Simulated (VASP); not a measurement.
# GaAs: GW quasiparticle gap, part 2 of 3

Wanted: how far GW moves the Kohn-Sham levels of GaAs. The cell is of the zinc-blende type, one of the forms listed for this formula, which need not be the common one. The start is a cell from a database of measured crystal structures.

VASP 6.6.1, plane waves and PAW; the level of theory is named at each step.

So far, gap on the k-mesh (eV): step 3 (empty bands, PAW datasets [As_GW, Ga_d_GW], pseudo set GW …) 0.506.

## (4) G0W0, pseudo set GW light

This step: G0W0 on PBE; plane waves and PAW (As_GW, Ga_d_GW) (VASP 6.6.1).

G0W0 keeps orbitals and screening fixed and shifts each of the lowest NBANDSGW levels once.

INCAR

```
SYSTEM = GaAs
PREC = Accurate
ENCUT = 430
ISMEAR = 0
SIGMA = 0.01
LREAL = .FALSE.
GGA = PE
NBANDS = 296
ALGO = EVGW0
NELMGW = 1
ENCUTGW = 200
NOMEGA = 48
PRECFOCK = Fast
NBANDSGW = 24
LWAVE = .FALSE.
LCHARG = .FALSE.
```

POSCAR

```
GaAs
1.0
    0.0000000000      2.8268500000      2.8268500000
    2.8268500000      0.0000000000      2.8268500000
    2.8268500000      2.8268500000      0.0000000000
As Ga
1 1
Direct
    0.7500000000      0.7500000000      0.7500000000
    0.0000000000      0.0000000000      0.0000000000
```

KPOINTS

```
Automatic mesh
0
Gamma
6 6 6
0 0 0
```

PAW data sets: As_GW and Ga_d_GW (PBE family, release 64).

On the command line:

```console
mpirun -np 8 vasp_std
```

Log:

```text
[banner, memory and clock lines left out]
running    8 mpi-ranks, on    1 nodes
 distrk:  each k-point on    8 cores,    1 groups
 distr:  one band on    1 cores,    8 groups

 POSCAR found type information on POSCAR AsGa
 POSCAR found :  2 types and       2 ions
 [... a notice as in an earlier step ...]

|                                                                             |
|           W    W    AA    RRRRR   N    N  II  N    N   GGGG   !!!           |
|           W    W   A  A   R    R  NN   N  II  NN   N  G    G  !!!           |
|           W    W  A    A  R    R  N N  N  II  N N  N  G       !!!           |
|           W WW W  AAAAAA  RRRRR   N  N N  II  N  N N  G  GGG   !            |
|           WW  WW  A    A  R   R   N   NN  II  N   NN  G    G                |
|           W    W  A    A  R    R  N    N  II  N    N   GGGG   !!!           |
|                                                                             |
|     The default for ENCUTGWSOFT is different in this version of VASP.       |
|     please manually set ENCUTGWSOFT =200 in the INCAR file.                 |
|                                                                             |

 LDA part: xc-table for (Slater+PW92), standard interpolation
 found WAVECAR, reading the header
 POSCAR, INCAR and KPOINTS ok, starting setup
 FFT: planning ... GRIDC
 FFT: planning ... GRID_SOFT
 FFT: planning ... GRID
 reading WAVECAR
 the WAVECAR file was read successfully
 initial charge from wavefunction
 available memory per node:     85.48 GB, setting MAXMEM to     87532

 The Fermi energy was updated, please check that it is located mid-gap
 values below the HOMO (VB) or above the LUMO (CB) will cause erroneous energies
 E-fermi :   4.1093

 calculate exact exchange contribution
 the WAVEDER file was read successfully
|                                                                             |
|           W    W    AA    RRRRR   N    N  II  N    N   GGGG   !!!           |
|           W    W   A  A   R    R  NN   N  II  NN   N  G    G  !!!           |
|           W    W  A    A  R    R  N N  N  II  N N  N  G       !!!           |
|           W WW W  AAAAAA  RRRRR   N  N N  II  N  N N  G  GGG   !            |
|           WW  WW  A    A  R   R   N   NN  II  N   NN  G    G                |
|           W    W  A    A  R    R  N    N  II  N    N   GGGG   !!!           |
|                                                                             |
|     Automatic setting of frequency mesh for GW failed. Frequency mesh       |
|     properly not suitable for determining QP energies. Consider             |
|     increasing number of kpoints.                                           |
|                                                                             |

energies w=
    0.000    0.000    0.252    0.000    0.503    0.000    0.751    0.000
    0.997    0.000    1.239    0.000    1.477    0.000    1.710    0.000
    1.940    0.000    2.164    0.000    2.385    0.000    2.603    0.000
    2.817    0.000    3.029    0.000    3.239    0.000    3.448    0.000
    3.657    0.000    3.867    0.000    4.079    0.000    4.294    0.000
    4.512    0.000    4.736    0.000    4.967    0.000    5.206    0.000
    5.456    0.000    5.718    0.000    5.995    0.000    6.289    0.000
    6.605    0.000    6.946    0.000    7.319    0.000    7.727    0.000
    8.182    0.000    8.693    0.000    9.272    0.000    9.940    0.000
   10.721    0.000   11.646    0.000   12.765    0.000   14.147    0.000
   15.903    0.000   18.205    0.000   21.358    0.000   25.929    0.000
   33.139    0.000   46.147    0.000   76.477    0.000  225.934    0.000
 responsefunction array rank=     304
 LDA part: xc-table for (Slater+PW92), standard interpolation

 min. memory requirement per mpi rank    406.8 MB, per node   3254.1 MB

 allocating   6 responsefunctions rank=   304
 shmem allocating  48 responsefunctions rank=   304
 response function shared by NCSHMEM nodes    1
 Doing            6  frequencies on each core in blocks of           48
NQ=   1    0.0000    0.0000    0.0000,
|.........|.........|.........|.........|.........|.........|.........|.........
 performed       1343000 updates of chi_q(r,r)
[... 20 lines left out ...]
 total number of BLAS operations       9204.64 Gflops
NQ=   7    0.5000    0.1667    0.0000,
|.........|.........|.........|.........|.........|.........|.........|.........
 performed      17300000 updates of chi_q(r,r)
 total number of BLAS operations      11629.85 Gflops
NQ=   8   -0.3333    0.1667    0.0000,
|.........|.........|.........|.........|.........|.........|.........|.........
 performed      20831000 updates of chi_q(r,r)
 total number of BLAS operations      13908.36 Gflops
NQ=   9   -0.1667    0.1667    0.0000,
|.........|.........|.........|.........|.........|.........|.........|.........
 performed      23907000 updates of chi_q(r,r)
 total number of BLAS operations      16050.26 Gflops
NQ=  10    0.3333    0.3333    0.0000,
|.........|.........|.........|.........|.........|.........|.........|.........
 performed      26216000 updates of chi_q(r,r)
 total number of BLAS operations      17735.22 Gflops
NQ=  11    0.5000    0.3333    0.0000,
|.........|.........|.........|.........|.........|.........|.........|.........
 performed      29747000 updates of chi_q(r,r)
 total number of BLAS operations      20111.02 Gflops
NQ=  12   -0.3333    0.3333    0.0000,
|.........|.........|.........|.........|.........|.........|.........|.........
 performed      32823000 updates of chi_q(r,r)
 total number of BLAS operations      22096.16 Gflops
NQ=  13    0.5000    0.5000    0.0000,
|.........|.........|.........|.........|.........|.........|.........|.........
 performed      34592000 updates of chi_q(r,r)
 total number of BLAS operations      23387.19 Gflops
NQ=  14    0.5000    0.3333    0.1667,
|.........|.........|.........|.........|.........|.........|.........|.........
 performed      38549000 updates of chi_q(r,r)
 total number of BLAS operations      26013.17 Gflops
NQ=  15   -0.3333    0.3333    0.1667,
|.........|.........|.........|.........|.........|.........|.........|.........
 performed      42279000 updates of chi_q(r,r)
 total number of BLAS operations      28454.05 Gflops
NQ=  16   -0.3333    0.5000    0.1667,
|.........|.........|.........|.........|.........|.........|.........|.........
 performed      45369000 updates of chi_q(r,r)
 total number of BLAS operations      30533.51 Gflops
 resolving degeneracies of screened two electron integrals

 calculate QP shifts <psi_nk| G(iteration)W_0 |psi_nk>: iteration 1
 entering main loop
```

Elapsed: 9.2 min, on 8 MPI ranks of AMD EPYC 7R43, shared host; peak memory 3.4 GiB.

From OUTCAR (step 4):

```text
The static configuration has the point symmetry T_d .

 Found     16 irreducible k-points:

   k-points           NKPTS =     16   k-points in BZ     NKDIM =    216   number of bands    NBANDS=    296

   NELECT =      18.0000    total number of electrons

 E-fermi :   4.1093

 QP shifts <psi_nk| G(iteration)W_0 |psi_nk>: iteration 1
 for sc-GW calculations column KS-energies equals QP-energies in previous step
 and V_xc(KS)=  KS-energies - (<T + V_ion + V_H > + <T+V_H+V_ion>^1  + <V_x>^1)
 k-point   1 :       0.0000    0.0000    0.0000
  band No.  KS-energies  QP-energies   sigma(KS)   V_xc(KS)     V^pw_x(r,r')   Z            occupation Imag(sigma)
    ...
      6      -8.8725      -9.3647     -11.9204     -11.1370     -18.1143       0.6282       2.0000       0.5594
      7       3.8563       3.2646     -12.6294     -11.8420     -13.3788       0.7514       2.0000      -0.1933
      8       3.8563       3.2646     -12.6294     -11.8420     -13.3788       0.7514       2.0000      -0.1933
      9       3.8563       3.2646     -12.6294     -11.8420     -13.3788       0.7514       2.0000      -0.1933
     10       4.3623       4.6235     -11.1460     -11.4873      -7.5098       0.7651       0.0000      -0.4074
     11       7.5756       7.5106     -10.0956     -10.0096      -5.6704       0.7549       0.0000      -0.3159
     12       7.5756       7.5106     -10.0956     -10.0096      -5.6704       0.7549       0.0000      -0.3159
     13       7.5756       7.5106     -10.0956     -10.0096      -5.6704       0.7549       0.0000      -0.3159
    ...

 k-point   2 :       0.1667    0.0000    0.0000
  band No.  KS-energies  QP-energies   sigma(KS)   V_xc(KS)     V^pw_x(r,r')   Z            occupation Imag(sigma)
    ...
      6      -8.5522      -9.0731     -12.1422     -11.3268     -18.2458       0.6389       2.0000       0.5377
      7       1.1406       0.5985     -12.1040     -11.3648     -13.4851       0.7334       2.0000      -0.2195
      8       3.4748       2.8635     -12.4451     -11.6309     -13.2723       0.7508       2.0000      -0.1943
      9       3.4748       2.8635     -12.4451     -11.6309     -13.2723       0.7508       2.0000      -0.1943
     10       5.4794       5.5855     -10.7274     -10.8666      -6.9154       0.7626       0.0000      -0.3540
     11       8.1227       8.0751     -10.2295     -10.1660      -5.6575       0.7489       0.0000      -0.3222
     12       8.1227       8.0751     -10.2295     -10.1660      -5.6575       0.7489       0.0000      -0.3222
     13       8.5306       8.5116     -10.3949     -10.3694      -5.8201       0.7461       0.0000      -0.3288
    ...

 k-point   3 :       0.3333    0.0000    0.0000
  band No.  KS-energies  QP-energies   sigma(KS)   V_xc(KS)     V^pw_x(r,r')   Z            occupation Imag(sigma)
    ...
      6      -7.7250      -8.2843     -12.5939     -11.7460     -18.4265       0.6597       2.0000       0.4781
      7      -1.5267      -2.1612     -11.7406     -10.8424     -14.5165       0.7064       2.0000      -0.1043
      8       2.9279       2.2864     -12.2977     -11.4385     -13.3208       0.7465       2.0000      -0.1916
      9       2.9279       2.2864     -12.2977     -11.4385     -13.3208       0.7465       2.0000      -0.1916
     10       5.0622       5.1239     -10.3532     -10.4336      -6.5625       0.7678       0.0000      -0.3475
     11       8.5407       8.4790      -9.9749      -9.8923      -5.2961       0.7473       0.0000      -0.3141
     12       8.5407       8.4790      -9.9749      -9.8923      -5.2961       0.7473       0.0000      -0.3141
     13      11.0984      11.0579      -9.9382      -9.8831      -4.4973       0.7343       0.0000      -0.4195
    ...

[... 7 parts as in an earlier step ...]

[... 5 further parts left out ...]
```

Numbers from this step:

```yaml
quasiparticle_gap_on_the_mesh: 1.359 eV
smallest_direct_quasiparticle_gap_on_the_mesh: 1.359 eV
gap_of_the_starting_orbitals_on_the_mesh: 0.5060 eV
```

GW takes the gap from 0.506 to 1.359 eV. Spin-orbit coupling is left out. The value holds for 296 bands, ENCUTGW = 200 eV and this mesh, and isn't shown to be converged in them. VASP warns that the automatic setting of its frequency mesh failed and advises more k points, so the value is in doubt.

## (5) Another starting point

This step: PBE; plane waves and PAW (As_sv_GW, Ga_sv_GW) (VASP 6.6.1).

To see what the semicore shells do, the chain is made again with data sets that hold them. A small SIGMA keeps every occupation at zero or full.

INCAR

```
SYSTEM = GaAs
PREC = Accurate
ENCUT = 440
EDIFF = 1E-08
NELM = 100
ISMEAR = 0
SIGMA = 0.01
LREAL = .FALSE.
ALGO = Normal
GGA = PE
NBANDS = 28
LORBIT = 11
LWAVE = .TRUE.
LCHARG = .FALSE.
KPAR = 8
```

POSCAR is that of step 4.

KPOINTS is that of step 4.

PAW data sets: As_sv_GW and Ga_sv_GW (PBE family, release 64).

On the command line:

```console
mpirun -np 8 vasp_std
```

Log:

```text
[banner, memory and clock lines left out]
running    8 mpi-ranks, on    1 nodes
 distrk:  each k-point on    1 cores,    8 groups
 distr:  one band on    1 cores,    1 groups

 POSCAR found type information on POSCAR AsGa
 POSCAR found :  2 types and       2 ions
 [... a notice as in an earlier step ...]

 LDA part: xc-table for (Slater+PW92), standard interpolation
 POSCAR, INCAR and KPOINTS ok, starting setup
 FFT: planning ... GRIDC
 FFT: planning ... GRID_SOFT
 FFT: planning ... GRID
 WAVECAR not read
 entering main loop
       N       E                     dE             d eps       ncg     rms          rms(c)
DAV:   1     0.636539692799E+03    0.63654E+03   -0.24622E+04  1340   0.131E+04
DAV:   2     0.955418087780E+02   -0.54100E+03   -0.53196E+03  1648   0.241E+03
DAV:   3    -0.261704734403E+01   -0.98159E+02   -0.97519E+02  1656   0.634E+02
DAV:   4    -0.806259364182E+01   -0.54455E+01   -0.54394E+01  1664   0.130E+02
DAV:   5    -0.831916869241E+01   -0.25658E+00   -0.25651E+00  1452   0.234E+01    0.245E+00
DAV:   6    -0.823762832931E+01    0.81540E-01   -0.90077E-01  1624   0.354E+01    0.136E+00
DAV:   7    -0.821350681918E+01    0.24122E-01   -0.12186E-01  1576   0.933E+00    0.492E-01
DAV:   8    -0.821376162118E+01   -0.25480E-03   -0.98524E-03  1648   0.422E+00    0.146E-01
DAV:   9    -0.821428378617E+01   -0.52216E-03   -0.16734E-03  1756   0.831E-01    0.414E-02
DAV:  10    -0.821444337552E+01   -0.15959E-03   -0.22056E-04  1456   0.474E-01    0.159E-02
DAV:  11    -0.821447481553E+01   -0.31440E-04   -0.63131E-05  1472   0.171E-01    0.261E-03
DAV:  12    -0.821447551118E+01   -0.69565E-06   -0.23923E-06  1744   0.329E-02    0.141E-03
DAV:  13    -0.821447609143E+01   -0.58025E-06   -0.48897E-07  1136   0.124E-02    0.295E-04
DAV:  14    -0.821447612268E+01   -0.31248E-07   -0.25053E-08   896   0.746E-03    0.860E-05
DAV:  15    -0.821447611416E+01    0.85201E-08   -0.76387E-09   752   0.289E-03
   1 F= -.82144761E+01 E0= -.82144761E+01  d E =0.000000E+00
 writing wavefunctions
```

Wall time 6.2 s (8 MPI ranks); peak memory 1.2 GiB.

From OUTCAR (step 5):

```text
   k-points           NKPTS =     16   k-points in BZ     NKDIM =     16   number of bands    NBANDS=     28

   ENCUT  =  440.0 eV  32.34 Ry    5.69 a.u.   6.84  6.84  6.84*2*pi/ulx,y,z

   NELECT =      44.0000    total number of electrons

 E-fermi :   4.1619

 k-point     1 :       0.0000    0.0000    0.0000
  band No.  band energies     occupation
    ...
     18     -10.8082      2.00000
     19      -8.8555      2.00000
     20       3.8766      2.00000
     21       3.8766      2.00000
     22       3.8767      2.00000
     23       4.3766      0.00000
     24       7.6080      0.00000
     25       7.6080      0.00000
     26       7.6081      0.00000
     27      11.4670      0.00000
    ...

  Total        0.3230750      0.3230750      0.3230750      0.0000000      0.0000000      0.0000000
  in kB       11.4571258     11.4571258     11.4571258      0.0000000      0.0000000      0.0000000
  external PRESSURE =      11.4571258 kB  Pullay stress =       0.0000000 kB

 POSITION                                       TOTAL-FORCE (eV/Angst)
 -----------------------------------------------------------------------------------
      4.24027      4.24027      4.24027        -0.000000     -0.000000     -0.000000
      0.00000      0.00000      0.00000         0.000000      0.000000      0.000000
 -----------------------------------------------------------------------------------
    total drift:                               -0.000001     -0.000001      0.000012

  FREE ENERGIE OF THE ION-ELECTRON SYSTEM (eV)
  ---------------------------------------------------
  free  energy   TOTEN  =        -8.2144761142 eV

  energy  without entropy=       -8.2144761142  energy(sigma->0) =       -8.21447611

[... 5 parts as in an earlier step ...]

[... 10 further parts left out ...]
```

This step gave:

| Quantity | Value |
| --- | --- |
| free energy (TOTEN) | -8.214 eV |
| Fermi energy | 4.162 eV |
| pressure | 1.146 GPa |
| gap on the k-mesh | 0.4999 eV |
| least direct gap on the k-mesh | 0.4999 eV |

The run ends at a pressure of 1.15 GPa.

## (6) Empty bands, pseudo set GW sv

The empty bands are made again, for the run that follows.

INCAR

```
SYSTEM = GaAs
PREC = Accurate
ENCUT = 440
ISMEAR = 0
SIGMA = 0.01
LREAL = .FALSE.
GGA = PE
NBANDS = 296
ALGO = Exact
NELM = 1
LWAVE = .TRUE.
LCHARG = .FALSE.
LOPTICS = .TRUE.
NEDOS = 1000
CSHIFT = 0.1
```

POSCAR is that of step 5.

KPOINTS is that of step 5.

On the command line:

```console
mpirun -np 8 vasp_std
```

Log:

```text
[banner, memory and clock lines left out]
running    8 mpi-ranks, on    1 nodes
[...]
[... a notice as in an earlier step ...]

 LDA part: xc-table for (Slater+PW92), standard interpolation
 found WAVECAR, reading the header
  number of bands has changed, file:    28 present:   296
  trying to continue reading WAVECAR, but it might fail
 POSCAR, INCAR and KPOINTS ok, starting setup
[...]
reading WAVECAR
 random initialization beyond band           28
 the WAVECAR file was read successfully
 initial charge from wavefunction
 entering main loop
       N       E                     dE             d eps       ncg     rms          rms(c)
DIA:   1    -0.821447611022E+01   -0.82145E+01    0.00000E+00     0   0.000E+00
   1 F= -.82144761E+01 E0= -.82144761E+01  d E =-.470636-141
 writing wavefunctions
 optical routines
 imaginary and real dielectric function
 recalculating local potential from charge density
 direction            1
 direction            2
 direction            3
```

Wall time 12 s (8 MPI ranks); peak memory 1.3 GiB.

From OUTCAR (step 6):

```text
  Total        0.3283683      0.3283683      0.3283683      0.0000000      0.0000000     -0.0000000
  in kB       11.6448407     11.6448407     11.6448407      0.0000000      0.0000000     -0.0000000
  external PRESSURE =      11.6448407 kB  Pullay stress =       0.0000000 kB

  FREE ENERGIE OF THE ION-ELECTRON SYSTEM (eV)
  ---------------------------------------------------
  free  energy   TOTEN  =        -8.2144761102 eV

  energy  without entropy=       -8.2144761102  energy(sigma->0) =       -8.21447611

[... 3 parts as in an earlier step ...]

[... 1 further part left out ...]
[key lines of the parts left out:]
E-fermi :   4.1992
```

## Following up the warning on the frequency grid

The log of the run of step 4 holds a warning that should have been acted on:

```text
 -----------------------------------------------------------------------------
|                                                                             |
|           W    W    AA    RRRRR   N    N  II  N    N   GGGG   !!!           |
|           W    W   A  A   R    R  NN   N  II  NN   N  G    G  !!!           |
|           W    W  A    A  R    R  N N  N  II  N N  N  G       !!!           |
|           W WW W  AAAAAA  RRRRR   N  N N  II  N  N N  G  GGG   !            |
|           WW  WW  A    A  R   R   N   NN  II  N   NN  G    G                |
|           W    W  A    A  R    R  N    N  II  N    N   GGGG   !!!           |
|                                                                             |
|     Automatic setting of frequency mesh for GW failed. Frequency mesh       |
|     properly not suitable for determining QP energies. Consider             |
|     increasing number of kpoints.                                           |
|                                                                             |
 -----------------------------------------------------------------------------
```

With NOMEGA = 48 and the range left to VASP, the grid reaches 226 eV, and near 10 eV its points lie 0.78 eV apart. Its first step, 0.25 eV, is too large beside a starting gap of 0.51 eV. The warning suggests more k points, but the grid itself can be refined on the same mesh. A coarse grid also brings a wide broadening, because the default CSHIFT goes as OMEGAMAX/NOMEGA, and that shifts the quasiparticle levels.

The rerun takes more frequencies, sets the end of the grid's dense part (OMEGAMAX), and fixes CSHIFT so that grid and broadening can be tested one at a time. After a fresh ground state and empty bands, the GW step runs with these changes:

```diff
-NOMEGA = 48
+NOMEGA = 384
+MAXMEM = 1400
+OMEGAMAX = 30
+CSHIFT = 0.2
```

MAXMEM only caps each rank's memory. Started by `mpirun -np 8 vasp_std`, it gives these band edges in OUTCAR:

```text
 k-point   1 :       0.0000    0.0000    0.0000
  band No.  KS-energies  QP-energies   sigma(KS)   V_xc(KS)     V^pw_x(r,r')   Z            occupation Imag(sigma)
    ...
      9       3.8563       3.3121     -12.5661     -11.8420     -13.3788       0.7516       2.0000       0.0165
     10       4.3623       4.6486     -11.1107     -11.4873      -7.5098       0.7601       0.0000      -0.0604
```

The series that tests it:

| run | NOMEGA | OMEGAMAX (eV) | CSHIFT (eV) | spacing near 10 eV (eV) | grid warning | gap (eV) | wall time |
| --- | --- | --- | --- | --- | --- | --- | --- |
| first run | 48 | default | default | 0.78 | yes | 1.359 | 9.2 min |
| the same again | 48 | default | default | 0.78 | yes | 1.359 | 13 min |
| test | 192 | 30 | 0.4 | 0.20 | no | 1.374 | 12 min |
| test | 192 | 30 | 0.2 | 0.20 | no | 1.338 | 11 min |
| rerun | 384 | 30 | 0.2 | 0.15 | no | 1.337 | 13 min |
| test | 384 | 30 | 0.1 | 0.15 | no | 1.323 | 12 min |

Doubling the grid from 192 to 384 points moves the gap by 2 meV, and the warning is gone. Halving the broadening from 0.4 to 0.2 eV moves it by 36 meV, and halving it again by 13 meV. The rerun is thus converged in the frequency integration to about 0.03 eV. Differences are taken before rounding. The first run was on 8 MPI ranks of AMD EPYC 7R43 (Zen 3), shared host. The new runs used another build of VASP 6.6.1, on 8 MPI ranks of AMD EPYC (Zen 4) in a virtual machine, shared host.

The gap goes from 1.359 to 1.337 eV. So the coarse grid happened to matter little here, which only the rerun could show. Convergence in the bands, the response cutoff and the k mesh is a separate matter, which this test doesn't settle.

(Part 2 of 3 ends here.)

[Lines on the potential files, build, host, timing and source positions are cut from VASP's logs without a mark.]

[Logs are printed without paths, hosts, clocks, repeated set-up lines and the standing remarks that a program may print on its own settings, such as how far it seeks lower states.]

[Hosts, paths, dates, database ids (printed as entryN), source tags and the programs' standing remarks are cut or masked in the printed files.]

[Pressures printed for these runs are not shown converged in the cutoff: they can be off by several GPa and have the wrong sign.]

[In band tables of VASP the shares of atoms and orbitals are scaled to a sum of 1 inside the atoms' spheres.]
